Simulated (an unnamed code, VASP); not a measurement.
# PtSe2: VASP beside the unnamed code, part 2 of 3

Aim: how closely do two programs agree when they are given the same cell, functional and k mesh? The cell is taken from a series of runs on this material, whose earlier steps may have relaxed, scaled, displaced or heated it; both programs get it as it stands.

VASP 6.6.1 and the unnamed code.

So far: The structure; the unnamed code: zone-centre phonons, PBE, pair 1.

## (3) VASP: zone-centre phonons, PBE, pair 1

Level of this step: PBE; plane waves and PAW (Pt, Se) (VASP).

The same cell, functional and mesh now go to VASP, with its own data sets.

Lines of VASP's logs that name or quote its potential files are left out.

Input file INCAR:

```
SYSTEM = PtSe2
PREC = Accurate
ENCUT = 500
EDIFF = 1E-08
NELM = 120
ISMEAR = 0
SIGMA = 0.01
LREAL = .FALSE.
ALGO = Normal
GGA = PE
NBANDS = 17
LASPH = .TRUE.
LORBIT = 11
LWAVE = .FALSE.
LCHARG = .FALSE.
ISIF = 2
LDIPOL = .TRUE.
IDIPOL = 3
DIPOL = 0.5 0.5 0.334
LVHAR = .TRUE.
IBRION = 8
GGA_COMPAT = .FALSE.
EFERMI = MIDGAP
NELMDL = -8
KPAR = 2
```

Input file POSCAR:

```
PtSe2
1.0
    3.7481554773      0.0000000000      0.0000000000
   -1.8740777386      3.3433777964      0.0000000000
    0.0000000000      0.0000000000     29.9272000000
Pt Se
1 2
Direct
    0.0000000000      0.0000000000      0.3341441899
    0.3306371925      0.6612743849      0.3768400532
    0.6693628075      0.3387256151      0.2914483266
```

Input file KPOINTS:

```
Automatic mesh
0
Gamma
9 9 1
0 0 0
```

PAW data sets: Pt and Se (PBE family, release 64).

On the command line:

```bash
mpirun -np 2 vasp_std
```

Numbers of over 12 decimals in the logs are rounded to 6 here.

The log of the run:

```text
[banner, memory and clock lines left out]
running    2 mpi-ranks, on    1 nodes
 distrk:  each k-point on    1 cores,    2 groups
 distr:  one band on    1 cores,    1 groups

 POSCAR found type information on POSCAR PtSe
 POSCAR found :  2 types and       3 ions
 LDA part: xc-table for (Slater+PW92), standard interpolation
 POSCAR, INCAR and KPOINTS ok, starting setup
 FFT: planning ... GRIDC
 FFT: planning ... GRID_SOFT
 FFT: planning ... GRID
 WAVECAR not read
 entering main loop
       N       E                     dE             d eps       ncg     rms          rms(c)
DAV:   1     0.172805432811E+03    0.17281E+03   -0.65273E+03   850   0.867E+02
DAV:   2     0.508505004587E+01   -0.16772E+03   -0.15952E+03  1454   0.152E+02
DAV:   3    -0.148185252400E+02   -0.19904E+02   -0.19802E+02  1068   0.687E+01
DAV:   4    -0.151205422874E+02   -0.30202E+00   -0.30149E+00  1146   0.102E+01
DAV:   5    -0.151263065785E+02   -0.57643E-02   -0.57607E-02  1214   0.128E+00
DAV:   6    -0.151264801127E+02   -0.17353E-03   -0.17340E-03  1168   0.197E-01
DAV:   7    -0.151264863026E+02   -0.61898E-05   -0.61895E-05  1319   0.308E-02
DAV:   8    -0.151264864484E+02   -0.14587E-06   -0.14582E-06  1193   0.349E-03    0.115E+01
DAV:   9    -0.145090984062E+02    0.61739E+00   -0.51430E+00  1008   0.205E+01    0.665E+00
DAV:  10    -0.143196257815E+02    0.18947E+00   -0.14667E+00   935   0.116E+01    0.304E+00
DAV:  11    -0.142758476877E+02    0.43778E-01   -0.10801E-01  1114   0.301E+00    0.723E-01
DAV:  12    -0.142713308538E+02    0.45168E-02   -0.25764E-02  1182   0.136E+00    0.205E-01
DAV:  13    -0.142714956794E+02   -0.16483E-03   -0.15755E-03  1141   0.267E-01    0.164E-01
DAV:  14    -0.142717106904E+02   -0.21501E-03   -0.26590E-04  1117   0.150E-01    0.102E-01
[...]
DAV:  24    -0.142717369658E+02   -0.86135E-06   -0.69231E-09   917   0.475E-04    0.219E-04
DAV:  25    -0.142717383153E+02   -0.13495E-05   -0.39026E-08   904   0.455E-04    0.238E-04
DAV:  26    -0.142717385048E+02   -0.18943E-06   -0.14469E-09   948   0.205E-04    0.748E-05
DAV:  27    -0.142717387869E+02   -0.28209E-06   -0.27185E-09   866   0.219E-04    0.161E-04
DAV:  28    -0.142717388453E+02   -0.58397E-07    0.55920E-10   930   0.595E-05    0.107E-04
DAV:  29    -0.142717389049E+02   -0.59614E-07   -0.41981E-10   756   0.130E-04    0.827E-05
DAV:  30    -0.142717389149E+02   -0.10065E-07    0.75244E-10   941   0.450E-05    0.343E-05
DAV:  31    -0.142717389223E+02   -0.73655E-08    0.80433E-10   724   0.281E-05
   1 F= -.14271739E+02 E0= -.14271739E+02  d E =0.000000E+00
 Linear response reoptimize wavefunctions to high precision
DAV:   1    -0.142717389248E+02   -0.24963E-08    0.83064E-10   881   0.110E-05
DAV:   2    -0.142717389248E+02   -0.40018E-10    0.84272E-10   894   0.317E-06
 Linear response DOF=           6
 Linear response progress:
  Degree of freedom:   1/  6
       N       E                     dE             d eps       ncg     rms          rms(c)
RMM:   1    -0.253453972341E+00   -0.25345E+00   -0.25287E-01  1539   0.331E+00
RMM:   2    -0.246960733371E+00    0.64932E-02   -0.76054E-03  1314   0.518E-01    0.208E-01
RMM:   3    -0.246808891193E+00    0.15184E-03   -0.46097E-04  1286   0.129E-01    0.126E-01
RMM:   4    -0.247373710006E+00   -0.56482E-03   -0.75021E-04  1334   0.152E-01    0.229E-02
RMM:   5    -0.247347076711E+00    0.26633E-04   -0.45890E-05  1335   0.418E-02    0.992E-03
RMM:   6    -0.247353729509E+00   -0.66528E-05   -0.87137E-06  1403   0.164E-02    0.183E-03
RMM:   7    -0.247340506339E+00    0.13223E-04   -0.13715E-06  1445   0.649E-03    0.121E-03
RMM:   8    -0.247332264838E+00    0.82415E-05   -0.13071E-07  1413   0.201E-03    0.245E-04
RMM:   9    -0.247329468486E+00    0.27964E-05   -0.13223E-08  1507   0.834E-04    0.213E-04
RMM:  10    -0.247330277707E+00   -0.80922E-06   -0.28634E-08  1472   0.513E-04    0.360E-05
RMM:  11    -0.247330617288E+00   -0.33958E-06   -0.55662E-10  1509   0.121E-04    0.134E-05
RMM:  12    -0.247330776707E+00   -0.15942E-06    0.43246E-09  1521   0.436E-05    0.174E-06
RMM:  13    -0.247330782613E+00   -0.59062E-08    0.26890E-10  1602   0.235E-05    0.275E-06
[...]
Linear response progress:
  Degree of freedom:   2/  6
       N       E                     dE             d eps       ncg     rms          rms(c)
RMM:   1    -0.253691501521E+00   -0.25369E+00   -0.25154E-01  1576   0.331E+00
RMM:   2    -0.247212750919E+00    0.64788E-02   -0.75488E-03  1311   0.518E-01    0.208E-01
RMM:   3    -0.247051203382E+00    0.16155E-03   -0.44800E-04  1293   0.127E-01    0.126E-01
RMM:   4    -0.247581396371E+00   -0.53019E-03   -0.71345E-04  1392   0.148E-01    0.228E-02
RMM:   5    -0.247563372230E+00    0.18024E-04   -0.39192E-05  1471   0.377E-02    0.119E-02
RMM:   6    -0.247556635276E+00    0.67370E-05   -0.16046E-05  1495   0.205E-02    0.436E-03
RMM:   7    -0.247557065378E+00   -0.43010E-06   -0.10223E-06  1501   0.562E-03    0.108E-03
RMM:   8    -0.247544091830E+00    0.12974E-04   -0.99748E-08  1480   0.167E-03    0.570E-04
RMM:   9    -0.247537805015E+00    0.62868E-05   -0.35632E-08  1511   0.100E-03    0.103E-04
RMM:  10    -0.247537875672E+00   -0.70657E-07    0.10108E-08  1546   0.248E-04    0.743E-05
RMM:  11    -0.247538378126E+00   -0.50245E-06    0.13836E-08  1561   0.901E-05    0.302E-05
[...]
RMM:  10    -0.274247701487E+00   -0.30334E-04   -0.13200E-06  1510   0.306E-03    0.519E-04
RMM:  11    -0.274259757640E+00   -0.12056E-04   -0.51260E-07  1577   0.171E-03    0.367E-04
RMM:  12    -0.274261256875E+00   -0.14992E-05   -0.11003E-06  1626   0.174E-03    0.203E-04
RMM:  13    -0.274261415537E+00   -0.15866E-06   -0.64630E-07  1572   0.754E-04    0.958E-05
RMM:  14    -0.274260541971E+00    0.87357E-06    0.97300E-07  1638   0.611E-04    0.761E-05
[...]
RMM:  18    -0.274256048322E+00    0.72078E-06   -0.61612E-08  1602   0.751E-05    0.384E-06
RMM:  19    -0.274255989027E+00    0.59295E-07   -0.40841E-08  1565   0.283E-05    0.218E-06
RMM:  20    -0.274256019564E+00   -0.30537E-07    0.21026E-08  1526   0.176E-05    0.905E-07
RMM:  21    -0.274256045121E+00   -0.25557E-07   -0.10914E-08  1456   0.149E-05    0.541E-07
RMM:  22    -0.274256067889E+00   -0.22768E-07    0.19642E-08  1379   0.127E-05    0.420E-07
RMM:  23    -0.274256114214E+00   -0.46325E-07    0.12258E-08  1439   0.129E-05    0.295E-07
RMM:  24    -0.274256134373E+00   -0.20159E-07    0.50259E-09  1326   0.123E-05    0.230E-07
RMM:  25    -0.274256146766E+00   -0.12393E-07    0.32512E-09  1341   0.123E-05    0.498E-08
 first order change of Fermi-energy   0.18949E+00
 force on displaced ion       1 direction 3 :   0.000   0.256 -15.089
 Linear response progress:
  Degree of freedom:   4/  6
       N       E                     dE             d eps       ncg     rms          rms(c)
RMM:   1    -0.760146813047E-01   -0.76015E-01    0.62416E-02  3347   0.150E+00
RMM:   2    -0.754046149250E-01    0.61007E-03   -0.22419E-03  2203   0.241E-01    0.104E-01
RMM:   3    -0.753887594684E-01    0.15855E-04   -0.92195E-05  2264   0.509E-02    0.599E-02
[... 8 lines left out ...]
RMM:  12    -0.754120138361E-01   -0.12092E-07    0.60590E-08  2528   0.188E-05    0.223E-06
RMM:  13    -0.754120241671E-01   -0.10331E-07    0.94805E-08  2475   0.185E-05    0.437E-07
RMM:  14    -0.754120245559E-01   -0.38872E-09    0.86809E-08  2243   0.161E-05    0.230E-07
 first order change of Fermi-energy  -0.59138E-03
 force on displaced ion       2 direction 1 :  -7.710   0.001  -0.001
 Linear response progress:
  Degree of freedom:   5/  6
       N       E                     dE             d eps       ncg     rms          rms(c)
RMM:   1    -0.766952274312E-01   -0.76695E-01    0.63266E-02  2025   0.150E+00
RMM:   2    -0.759872559530E-01    0.70797E-03   -0.22859E-03  1338   0.246E-01    0.106E-01
RMM:   3    -0.759691794128E-01    0.18077E-04   -0.93676E-05  1381   0.521E-02    0.605E-02
RMM:   4    -0.760093930268E-01   -0.40214E-04   -0.35119E-05  1478   0.370E-02    0.659E-03
RMM:   5    -0.760030571802E-01    0.63358E-05   -0.25569E-06  1538   0.724E-03    0.369E-03
RMM:   6    -0.759956490884E-01    0.74081E-05   -0.46624E-07  1526   0.362E-03    0.106E-03
RMM:   7    -0.759934336602E-01    0.22154E-05   -0.57674E-08  1538   0.122E-03    0.314E-04
RMM:   8    -0.759944660332E-01   -0.10324E-05   -0.88220E-09  1548   0.602E-04    0.878E-05
RMM:   9    -0.759943525859E-01    0.11345E-06   -0.84663E-09  1554   0.159E-04    0.453E-05
RMM:  10    -0.759942578772E-01    0.94709E-07   -0.70747E-09  1547   0.830E-05    0.219E-05
RMM:  11    -0.759942654930E-01   -0.76158E-08   -0.27321E-08  1551   0.637E-05    0.539E-06
 first order change of Fermi-energy  -0.44676E+00
 force on displaced ion       2 direction 2 :  -0.000  -7.261   0.120
 Linear response progress:
  Degree of freedom:   6/  6
       N       E                     dE             d eps       ncg     rms          rms(c)
RMM:   1    -0.117909228766E+00   -0.11791E+00    0.22696E-02  2260   0.152E+00
RMM:   2    -0.109117205931E+00    0.87920E-02   -0.45215E-03  1495   0.386E-01    0.231E-01
RMM:   3    -0.107233869607E+00    0.18833E-02   -0.13050E-02  1550   0.410E-01    0.209E-01
RMM:   4    -0.105308464339E+00    0.19254E-02   -0.15020E-03  1482   0.162E-01    0.801E-02
RMM:   5    -0.105274573141E+00    0.33891E-04   -0.33304E-04  1519   0.754E-02    0.163E-02
RMM:   6    -0.105413016198E+00   -0.13844E-03   -0.91023E-06  1535   0.151E-02    0.836E-03
RMM:   7    -0.105494064297E+00   -0.81048E-04   -0.29974E-06  1538   0.755E-03    0.352E-03
RMM:   8    -0.105538768770E+00   -0.44704E-04   -0.10849E-06  1503   0.403E-03    0.197E-03
RMM:   9    -0.105574988326E+00   -0.36220E-04   -0.91692E-07  1537   0.341E-03    0.101E-03
RMM:  10    -0.105621365352E+00   -0.46377E-04   -0.15076E-06  1522   0.331E-03    0.604E-04
RMM:  11    -0.105641743738E+00   -0.20378E-04   -0.10528E-06  1562   0.221E-03    0.278E-04
RMM:  12    -0.105644798182E+00   -0.30544E-05    0.13131E-07  1610   0.821E-04    0.161E-04
RMM:  13    -0.105646746538E+00   -0.19484E-05    0.44585E-07  1605   0.828E-04    0.709E-05
RMM:  14    -0.105645819004E+00    0.92753E-06   -0.11901E-06  1641   0.421E-04    0.447E-05
[...]
RMM:  19    -0.105642611764E+00    0.56435E-07    0.58081E-08  1563   0.344E-05    0.143E-06
RMM:  20    -0.105642637000E+00   -0.25236E-07   -0.29788E-08  1500   0.237E-05    0.124E-06
RMM:  21    -0.105642686571E+00   -0.49572E-07    0.48224E-08  1497   0.239E-05    0.645E-07
RMM:  22    -0.105642727462E+00   -0.40891E-07    0.47012E-10  1507   0.227E-05    0.594E-07
RMM:  23    -0.105642787369E+00   -0.59907E-07    0.59260E-09  1506   0.224E-05    0.264E-07
RMM:  24    -0.105642799366E+00   -0.11997E-07    0.12318E-08  1437   0.216E-05    0.194E-07
RMM:  25    -0.105642809961E+00   -0.10595E-07    0.12876E-08  1459   0.216E-05    0.115E-07
RMM:  26    -0.105642810211E+00   -0.24936E-09    0.83842E-09  1431   0.215E-05    0.558E-08
 first order change of Fermi-energy  -0.42315E+00
 force on displaced ion       2 direction 3 :   0.000   0.129  -9.476
 Linear response finished
```

Parts of OUTCAR (step 3):

```text
ion  position               nearest neighbor table
   1  0.000  0.000  0.334-   2 2.54   3 2.54   2 2.54   3 2.54   2 2.55   3 2.55
   2  0.331  0.661  0.377-   1 2.54   1 2.54   1 2.55
   3  0.669  0.339  0.291-   1 2.54   1 2.54   1 2.55

  LATTYP: Found a base centered orthorhombic cell.
 ALAT       =     3.7481554773
 B/A-ratio  =     1.7840123317
 C/A-ratio  =     7.9845140313

 Subroutine GETGRP returns: Found  4 space group operations
 (whereof  2 operations were pure point group operations)

The static configuration has the point symmetry C_1h.
 The point group associated with its full space group is C_2h.

 Found     25 irreducible k-points:

   k-points           NKPTS =     25   k-points in BZ     NKDIM =     25   number of bands    NBANDS=     17

   dimension x,y,z NGX =    28 NGY =   28 NGZ =  224
   dimension x,y,z NGXF=    56 NGYF=   56 NGZF=  448

   ENCUT  =  500.0 eV  36.75 Ry    6.06 a.u.   6.83  6.99 54.56*2*pi/ulx,y,z

   NELECT =      22.0000    total number of electrons

 k-points in reciprocal lattice and weights: Automatic mesh
   0.00000000  0.00000000  0.00000000       0.012
   0.11111111  0.00000000  0.00000000       0.049
   0.22222222  0.00000000  0.00000000       0.049
   0.33333333  0.00000000  0.00000000       0.049
   0.44444444  0.00000000  0.00000000       0.049
   0.00000000  0.11111111  0.00000000       0.025
   0.11111111  0.11111111  0.00000000       0.049
   0.22222222  0.11111111  0.00000000       0.049
   0.33333333  0.11111111  0.00000000       0.049
[...]
0.00000000  0.44444444  0.00000000       0.025
   0.11111111  0.44444444  0.00000000       0.025

 dipolmoment           0.000000      0.000000     -0.000000 electrons x Angstroem

 average (electrostatic) potential at core
       1 -77.9826       2 -61.9975       3 -61.9975

  Total       -0.4405491     -1.6719530     -0.0182562     -0.0000000      0.0000959      0.0000000
  in kB       -1.8820698     -7.1427510     -0.0779924     -0.0000000      0.0004099      0.0000000
  external PRESSURE =      -3.0342711 kB  Pullay stress =       0.0000000 kB

  energy-cutoff  :      500.00
  volume of cell :      375.03
      direct lattice vectors                 reciprocal lattice vectors
     3.748155477  0.000000000  0.000000000     0.266797897  0.149549357  0.000000000
    -1.874077739  3.343377796  0.000000000     0.000000000  0.299098714  0.000000000
     0.000000000  0.000000000 29.927200000     0.000000000  0.000000000  0.033414419

 POSITION                                       TOTAL-FORCE (eV/Angst)
 -----------------------------------------------------------------------------------
      0.00000      0.00000     10.00000         0.000000      0.000000      0.000000
      0.00000      2.21089     11.27777         0.000000      0.000007     -0.001744
      1.87408      1.13249      8.72223        -0.000000     -0.000007      0.001744
 -----------------------------------------------------------------------------------
    total drift:                               -0.000000      0.000002     -0.000038

 Eigenvectors and eigenvalues of the dynamical matrix
 ----------------------------------------------------

   1 f  =    6.635601 THz    41.692709 2PiTHz  221.339817 cm-1    27.442627 meV
             X         Y         Z           dx          dy          dz
      0.000000  0.000000 10.000000     0.000000    0.074483   -0.651898
      0.000000  2.210890 11.277768    -0.000000   -0.058431    0.530402
      1.874078  1.132488  8.722232    -0.000000   -0.058431    0.530402

   2 f  =    6.267076 THz    39.377200 2PiTHz  209.047152 cm-1    25.918532 meV
             X         Y         Z           dx          dy          dz
      0.000000  0.000000 10.000000    -0.668879   -0.000000   -0.000000
      0.000000  2.210890 11.277768     0.525643    0.000000    0.000000
      1.874078  1.132488  8.722232     0.525643    0.000000    0.000000

   3 f  =    6.064781 THz    38.106145 2PiTHz  202.299328 cm-1    25.081909 meV
             X         Y         Z           dx          dy          dz
      0.000000  0.000000 10.000000    -0.000000    0.664774    0.073586
      0.000000  2.210890 11.277768     0.000000   -0.522350   -0.058999
      1.874078  1.132488  8.722232     0.000000   -0.522350   -0.058999

   4 f  =    5.800437 THz    36.445219 2PiTHz  193.481746 cm-1    23.988668 meV
             X         Y         Z           dx          dy          dz
      0.000000  0.000000 10.000000     0.000000    0.000000   -0.000000
      0.000000  2.210890 11.277768    -0.000000   -0.023948    0.706701
      1.874078  1.132488  8.722232     0.000000    0.023948   -0.706701

   5 f  =    5.101703 THz    32.054944 2PiTHz  170.174485 cm-1    21.098938 meV
             X         Y         Z           dx          dy          dz
      0.000000  0.000000 10.000000    -0.000000    0.000000    0.000000
      0.000000  2.210890 11.277768     0.707107    0.000000    0.000000
      1.874078  1.132488  8.722232    -0.707107   -0.000000   -0.000000

   6 f  =    4.956360 THz    31.141731 2PiTHz  165.326386 cm-1    20.497850 meV
             X         Y         Z           dx          dy          dz
      0.000000  0.000000 10.000000     0.000000    0.000000    0.000000
      0.000000  2.210890 11.277768     0.000000   -0.706701   -0.023948
      1.874078  1.132488  8.722232    -0.000000    0.706701    0.023948

   7 f/i=    0.000212 THz     0.001330 2PiTHz    0.007062 cm-1     0.000876 meV
             X         Y         Z           dx          dy          dz
      0.000000  0.000000 10.000000     0.743371   -0.000000    0.000000
      0.000000  2.210890 11.277768     0.472969   -0.000000    0.000000
      1.874078  1.132488  8.722232     0.472969   -0.000000    0.000000

   8 f/i=    0.000628 THz     0.003946 2PiTHz    0.020947 cm-1     0.002597 meV
             X         Y         Z           dx          dy          dz
      0.000000  0.000000 10.000000    -0.000000   -0.743314    0.004100
      0.000000  2.210890 11.277768    -0.000000   -0.472998    0.002603
      1.874078  1.132488  8.722232    -0.000000   -0.472998    0.002603

   9 f/i=    0.113630 THz     0.713958 2PiTHz    3.790285 cm-1     0.469935 meV
             X         Y         Z           dx          dy          dz
      0.000000  0.000000 10.000000     0.000000    0.003557    0.754717
      0.000000  2.210890 11.277768     0.000000    0.003028    0.463881
      1.874078  1.132488  8.722232     0.000000    0.003028    0.463881

 ELASTIC MODULI CONTR FROM IONIC RELAXATION (kBar)
 Direction    XX          YY          ZZ          XY          YZ          ZX
 --------------------------------------------------------------------------------
 XX        -137.8420    -80.7903   -131.3170     -0.0000     59.6220      0.0000
 YY         -80.7903   -118.7539   -126.6110     -0.0000    -45.0261     -0.0000
 ZZ        -131.3170   -126.6110   -159.6186     -0.0000      1.1967      0.0000
 XY          -0.0000     -0.0000     -0.0000    -29.6218     -0.0000     57.0320
 YZ          59.6220    -45.0261      1.1967     -0.0000   -115.3569     -0.0000
 ZX           0.0000     -0.0000      0.0000     57.0320     -0.0000   -109.8058
 --------------------------------------------------------------------------------

 vacuum level on the upper side and lower side of the slab         1.804         1.804
```

The gap is read on the k-mesh alone, so it is an upper bound where the band edges lie off the mesh. Energies printed during the response cycles are not total energies of the cell.

## (4) Comparison

Known differences besides the potentials themselves: fixed occupations in the unnamed code, narrow Gaussian smearing in VASP; the unnamed code cuts the interaction across the vacuum, VASP repeats the sheet with a dipole correction (LDIPOL); the data sets hold 50 valence electrons in the unnamed code (on its PAW soft_1 files) and 22 in VASP; the cutoff is 420 eV in the unnamed code and 500 eV in VASP. Total energies have different zeros and are not compared.

The two programs side by side:

| quantity | unnamed code | VASP | difference |
| --- | --- | --- | --- |
| optical mode 1 (cm⁻¹) | 165.5 | 165.3 | +0.08 % |
| optical mode 2 (cm⁻¹) | 170.2 | 170.2 | +0.02 % |
| optical mode 3 (cm⁻¹) | 193.1 | 193.5 | -0.21 % |
| optical mode 4 (cm⁻¹) | 201.8 | 202.3 | -0.23 % |
| optical mode 5 (cm⁻¹) | 208.7 | 209.0 | -0.17 % |
| optical mode 6 (cm⁻¹) | 220.1 | 221.3 | -0.55 % |

Modes are paired by rising frequency, not by their patterns, so a pair may set unlike modes beside each other; they are those without the splitting of longitudinal modes. Where the cell holds vacuum, a pressure given here is an average over it and none of the material.

## Rerun: the dipole correction in a response run

The input of VASP's phonon run in step 3 combines linear response (IBRION = 8) with the dipole correction (LDIPOL). VASP doesn't warn of that, but in this version the combination can spoil the modes that move atoms along the normal.

The rerun leaves the dipole correction out. Changes to INCAR:

```diff
-LDIPOL = .TRUE.
-IDIPOL = 3
-DIPOL = 0.5 0.5 0.334
-LVHAR = .TRUE.
-KPAR = 2
+KPAR = 4
```

KPAR shares the k points among the ranks. Before and after:

| run | LDIPOL |
| --- | --- |
| first run | on |
| rerun | off |
| finite displacements | on |

The modes in cm⁻¹, with imaginary ones negative and each column sorted, so that a row need not be the same vibration throughout:

| no. | first run | rerun | finite displacements | unnamed code, unchanged |
| --- | --- | --- | --- | --- |
| 1 | -3.8 | 0.0 | 0.0 | 0.0 |
| 2 | 0.0 | 0.0 | 0.0 | 0.0 |
| 3 | 0.0 | 0.0 | 0.0 | 0.0 |
| 4 | 165.3 | 165.3 | 165.4 | 165.5 |
| 5 | 170.2 | 170.2 | 170.2 | 170.2 |
| 6 | 193.5 | 193.2 | 193.3 | 193.1 |
| 7 | 202.3 | 202.3 | 202.3 | 201.8 |
| 8 | 209.0 | 209.0 | 209.1 | 208.7 |
| 9 | 221.3 | 220.6 | 220.5 | 220.1 |

Finite displacements (IBRION = 6) are an independent check, and do work with the dipole correction. Row by row, the rerun and that check differ by at most 0.1 cm⁻¹. The first run was on 2 MPI ranks of AMD EPYC 9R45 (Zen 5), shared host. The new runs used another build of VASP 6.6.1, on 4 MPI ranks of AMD EPYC (Zen 4) in a virtual machine, shared host.

Row by row, the first run and the rerun differ by at most 3.8 cm⁻¹. Row by row, the rerun and the unnamed code differ by at most 0.5 cm⁻¹. The other numbers above are still those of the first settings.

[end of part 2 of 3]

[Lines on the potential files, build, host, timing and source positions are cut from VASP's logs without a mark.]

[Logs are printed without paths, hosts, clocks, repeated set-up lines and the standing remarks that a program may print on its own settings, such as how far it seeks lower states.]

[Hosts, paths, dates, database ids (printed as entryN), source tags and the programs' standing remarks are cut or masked in the printed files.]

[VASP runs that did not converge can be left out without a line of their own.]
